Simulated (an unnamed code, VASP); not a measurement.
# Cross-check of ZrSe2 between VASP and the unnamed code, part 2 of 3

Aim: how closely do two programs agree when they are given the same cell, functional and k mesh? The cell is taken from a series of VASP runs on this material, whose earlier steps may have relaxed, scaled or displaced it; both programs get it as it stands.

VASP 6.6.1 and the unnamed code.

So far: Starting point; VASP: zone-centre phonons, PBE.

**2. VASP: zone-centre phonons, PBE (continued)**

Level of this step: PBE; plane waves and PAW (Zr_sv, Se) (VASP).

OUTCAR, selected parts (step 2):

```text
ion  position               nearest neighbor table
   1  0.000  0.000  0.000-   2 2.70   3 2.70   2 2.70   3 2.70   3 2.70   2 2.70
   2  0.333  0.667  0.255-   1 2.70   1 2.70   1 2.70
   3  0.667  0.333  0.745-   1 2.70   1 2.70   1 2.70

  LATTYP: Found a hexagonal cell.
 ALAT       =     3.7980000000
 C/A-ratio  =     1.6303317536

 Subroutine GETGRP returns: Found 12 space group operations
 (whereof 12 operations were pure point group operations)

The static configuration has the point symmetry D_3d.

 Found    100 irreducible k-points:

   k-points           NKPTS =    100   k-points in BZ     NKDIM =    100   number of bands    NBANDS=     18

   dimension x,y,z NGX =    28 NGY =   28 NGZ =   40
   dimension x,y,z NGXF=    56 NGYF=   56 NGZF=   80

   ENCUT  =  400.0 eV  29.40 Ry    5.42 a.u.   6.19  6.19 10.10*2*pi/ulx,y,z

   NELECT =      24.0000    total number of electrons

 k-points in reciprocal lattice and weights: Automatic mesh
   0.00000000  0.00000000  0.00000000       0.001
   0.08333333 -0.00000000  0.00000000       0.007
   0.16666667  0.00000000  0.00000000       0.007
   0.25000000 -0.00000000  0.00000000       0.007
   0.33333333 -0.00000000  0.00000000       0.007
   0.41666667 -0.00000000  0.00000000       0.007
   0.50000000 -0.00000000  0.00000000       0.003
   0.08333333  0.08333333  0.00000000       0.007
   0.16666667  0.08333333  0.00000000       0.014
[...]
0.33333333  0.25000000  0.50000000       0.014
   0.33333333  0.33333333  0.50000000       0.002

 average (electrostatic) potential at core
       1 -80.2285       2 -53.3752       3 -53.3752

  Total        0.1337514      0.1337513      0.6885285      0.0000000      0.0000000      0.0000000
  in kB        2.7703677      2.7703668     14.2613636      0.0000000      0.0000000      0.0000000
  external PRESSURE =       6.6006994 kB  Pullay stress =       0.0000000 kB

  energy-cutoff  :      400.00
  volume of cell :       77.35
      direct lattice vectors                 reciprocal lattice vectors
     3.798000000  0.000000000  0.000000000     0.263296472  0.152014311  0.000000000
    -1.899000000  3.289164000  0.000000000     0.000000000  0.304028622  0.000000000
     0.000000000  0.000000000  6.192000000     0.000000000  0.000000000  0.161498708

 POSITION                                       TOTAL-FORCE (eV/Angst)
 -----------------------------------------------------------------------------------
      0.00000      0.00000      0.00000        -0.000000      0.000000      0.000000
     -0.00000      2.19278      1.57709         0.000000      0.000000      0.006535
      1.89900      1.09639      4.61491        -0.000000      0.000000     -0.006535
 -----------------------------------------------------------------------------------
    total drift:                               -0.000000      0.000000      0.000000

 MACROSCOPIC STATIC DIELECTRIC TENSOR (including local field effects in DFT)
 ------------------------------------------------------
          16.382243     0.000000     0.000000
           0.000000    16.382239     0.000000
           0.000000    -0.000000     7.609208
 ------------------------------------------------------

 PIEZOELECTRIC TENSOR (including local field effects)  for field in x, y, z        (C/m^2)
          XX          YY          ZZ          XY          YZ          ZX
  --------------------------------------------------------------------------------
  x     0.00000     0.00000     0.00000     0.00000     0.00000     0.00000
  y     0.00000     0.00000     0.00000     0.00000     0.00000     0.00000
  z     0.00000     0.00000     0.00000     0.00000     0.00000     0.00000

 BORN EFFECTIVE CHARGES (including local field effects) (in |e|, cummulative output)
 ---------------------------------------------------------------------------------
 ion    1
    1     7.64563     0.00000     0.00000
    2     0.00000     7.64562     0.00000
    3     0.00000     0.00000     1.96276
 ion    2
    1    -3.82281     0.00000     0.00000
    2     0.00000    -3.82281     0.00000
    3     0.00000     0.00000    -0.98138
 ion    3
    1    -3.82281     0.00000     0.00000
    2     0.00000    -3.82281     0.00000
    3     0.00000     0.00000    -0.98138

 Eigenvectors and eigenvalues of the dynamical matrix
 ----------------------------------------------------

   1 f  =    7.181461 THz    45.122448 2PiTHz  239.547743 cm-1    29.700122 meV
             X         Y         Z           dx          dy          dz
      0.000000  0.000000  0.000000     0.000000   -0.000000   -0.796181
     -0.000002  2.192777  1.577092     0.000000   -0.000000    0.427841
      1.899002  1.096387  4.614908    -0.000000    0.000000    0.427841

   2 f  =    5.608819 THz    35.241247 2PiTHz  187.090051 cm-1    23.196200 meV
             X         Y         Z           dx          dy          dz
      0.000000  0.000000  0.000000     0.000000   -0.000000   -0.000000
     -0.000002  2.192777  1.577092     0.000000   -0.000000    0.707107
      1.899002  1.096387  4.614908    -0.000000    0.000000   -0.707107

   3 f  =    4.257179 THz    26.748646 2PiTHz  142.004211 cm-1    17.606270 meV
             X         Y         Z           dx          dy          dz
      0.000000  0.000000  0.000000     0.000000   -0.000000    0.000000
     -0.000002  2.192777  1.577092     0.707107    0.000000   -0.000000
      1.899002  1.096387  4.614908    -0.707107   -0.000000    0.000000

   4 f  =    4.257179 THz    26.748642 2PiTHz  142.004191 cm-1    17.606268 meV
             X         Y         Z           dx          dy          dz
      0.000000  0.000000  0.000000    -0.000000    0.000000   -0.000000
     -0.000002  2.192777  1.577092    -0.000000    0.707107    0.000000
      1.899002  1.096387  4.614908     0.000000   -0.707107   -0.000000

   5 f  =    3.118948 THz    19.596927 2PiTHz  104.036899 cm-1    12.898926 meV
             X         Y         Z           dx          dy          dz
      0.000000  0.000000  0.000000     0.801168    0.000000    0.000000
     -0.000002  2.192777  1.577092    -0.423161   -0.000000   -0.000000
      1.899002  1.096387  4.614908    -0.423161   -0.000000    0.000000

   6 f  =    3.118947 THz    19.596924 2PiTHz  104.036884 cm-1    12.898924 meV
             X         Y         Z           dx          dy          dz
      0.000000  0.000000  0.000000    -0.000000    0.801168   -0.000000
     -0.000002  2.192777  1.577092     0.000000   -0.423161    0.000000
      1.899002  1.096387  4.614908     0.000000   -0.423161   -0.000000

   7 f/i=    0.000401 THz     0.002518 2PiTHz    0.013365 cm-1     0.001657 meV
             X         Y         Z           dx          dy          dz
      0.000000  0.000000  0.000000    -0.000000    0.000000    0.605059
     -0.000002  2.192777  1.577092    -0.000000    0.000000    0.562985
      1.899002  1.096387  4.614908    -0.000000    0.000000    0.562985

   8 f/i=    0.026021 THz     0.163497 2PiTHz    0.867980 cm-1     0.107616 meV
             X         Y         Z           dx          dy          dz
      0.000000  0.000000  0.000000     0.000003   -0.598440    0.000000
     -0.000002  2.192777  1.577092     0.000003   -0.566511    0.000000
      1.899002  1.096387  4.614908     0.000003   -0.566511    0.000000

   9 f/i=    0.026021 THz     0.163497 2PiTHz    0.867980 cm-1     0.107616 meV
             X         Y         Z           dx          dy          dz
      0.000000  0.000000  0.000000    -0.598440   -0.000003   -0.000000
     -0.000002  2.192777  1.577092    -0.566511   -0.000003   -0.000000
      1.899002  1.096387  4.614908    -0.566511   -0.000003   -0.000000

 MACROSCOPIC STATIC DIELECTRIC TENSOR IONIC CONTRIBUTION
 ------------------------------------------------------
          59.345694     0.000000     0.000000
           0.000000    59.345677    -0.000000
           0.000000    -0.000000     0.738595
 ------------------------------------------------------

 ELASTIC MODULI CONTR FROM IONIC RELAXATION (kBar)
 Direction    XX          YY          ZZ          XY          YZ          ZX
 --------------------------------------------------------------------------------
 XX        -359.3002   -231.1199   -493.7868      0.0000    194.7599     -0.0000
 YY        -231.1199   -359.3000   -493.7867      0.0000   -194.7599     -0.0000
 ZZ        -493.7868   -493.7867   -825.9388      0.0000     -0.0000     -0.0000
 XY           0.0000      0.0000      0.0000    -64.0901     -0.0000    178.4458
 YZ         194.7599   -194.7599     -0.0000     -0.0000   -591.8452      0.0000
 ZX          -0.0000     -0.0000     -0.0000    178.4458      0.0000   -496.8458
 --------------------------------------------------------------------------------

 PIEZOELECTRIC TENSOR IONIC CONTR  for field in x, y, z        (C/m^2)
          XX          YY          ZZ          XY          YZ          ZX
  --------------------------------------------------------------------------------
  x    -0.00000     0.00000    -0.00000    -0.00000     0.00000     0.00000
  y    -0.00000    -0.00000    -0.00000    -0.00000    -0.00000     0.00000
  z     0.00000     0.00000     0.00000     0.00000     0.00000    -0.00000
```

The dielectric response converges more slowly with the mesh than energies do, so tensor and charges may still move on a finer one.

Run times and hardware (PBE, ZrSe2, 3 atoms, k-mesh 12×12×6), on shared hosts:

| program | run | cutoff | hardware | wall time |
| --- | --- | --- | --- | --- |
| VASP | DFPT phonons and dielectric response | 400 eV | 4 MPI ranks of Intel Xeon 6975P-C (Granite Rapids) | not given |
| unnamed code | DFPT phonons | 420 eV | 4 threads of AMD EPYC 9B14 (Zen 4) | 2.1 min |

**Correction: too coarse a k mesh for the dielectric tensor**

The dielectric tensor of VASP's phonon run of ZrSe2 at PBE comes from a 12×12×6 mesh. It converges far more slowly with the k mesh than the energy does, because the transitions with the least energy weigh most and often lie in a small part of the zone. VASP doesn't warn of that, so only denser meshes can show it.

The rerun has a denser mesh (without the modes, to save time). Changes to INCAR:

```diff
-KPAR = 4
+KPAR = 16
-IBRION = 8
```

KPOINTS:

```
Automatic mesh
0
Gamma
24 24 12
0 0 0
```

KPAR shares the k points among the ranks. Before and after:

| run | k mesh | ε∞ xx | ε∞ zz | Born charge xx of the first Zr (e) | Born charge xx of the first Se (e) |
| --- | --- | --- | --- | --- | --- |
| first run | 12×12×6 | 16.382 | 7.609 | 7.646 | -3.823 |
| the same again | 12×12×6 | 16.382 | 7.609 | 7.646 | -3.823 |
| test | 18×18×9 | 15.851 | 7.571 | 7.542 | -3.771 |
| rerun | 24×24×12 | 15.805 | 7.568 | 7.536 | -3.768 |

The last step of the series changes these results by at most 0.046 in ε∞ and 0.007 e, which is about how well the rerun is converged in this setting. The first run was on 4 MPI ranks of Intel Xeon 6975P-C (Granite Rapids), shared host. The new runs used another build of VASP 6.6.1, on 16 MPI ranks of AMD EPYC (Zen 4) in a virtual machine, shared host.

ε∞ xx goes from 16.382 to 15.805 (-3.5 %). These values supersede the first ones. Other numbers and conclusions that rest on the first run may be off too.

(Part 2 of 3 ends here.)

[Lines on the potential files, build, host, timing and source positions are cut from VASP's logs without a mark.]

[Logs are printed without paths, hosts, clocks, repeated set-up lines and the standing remarks that a program may print on its own settings, such as how far it seeks lower states.]

[Hosts, paths, dates, database ids (printed as entryN), source tags and the programs' standing remarks are cut or masked in the printed files.]
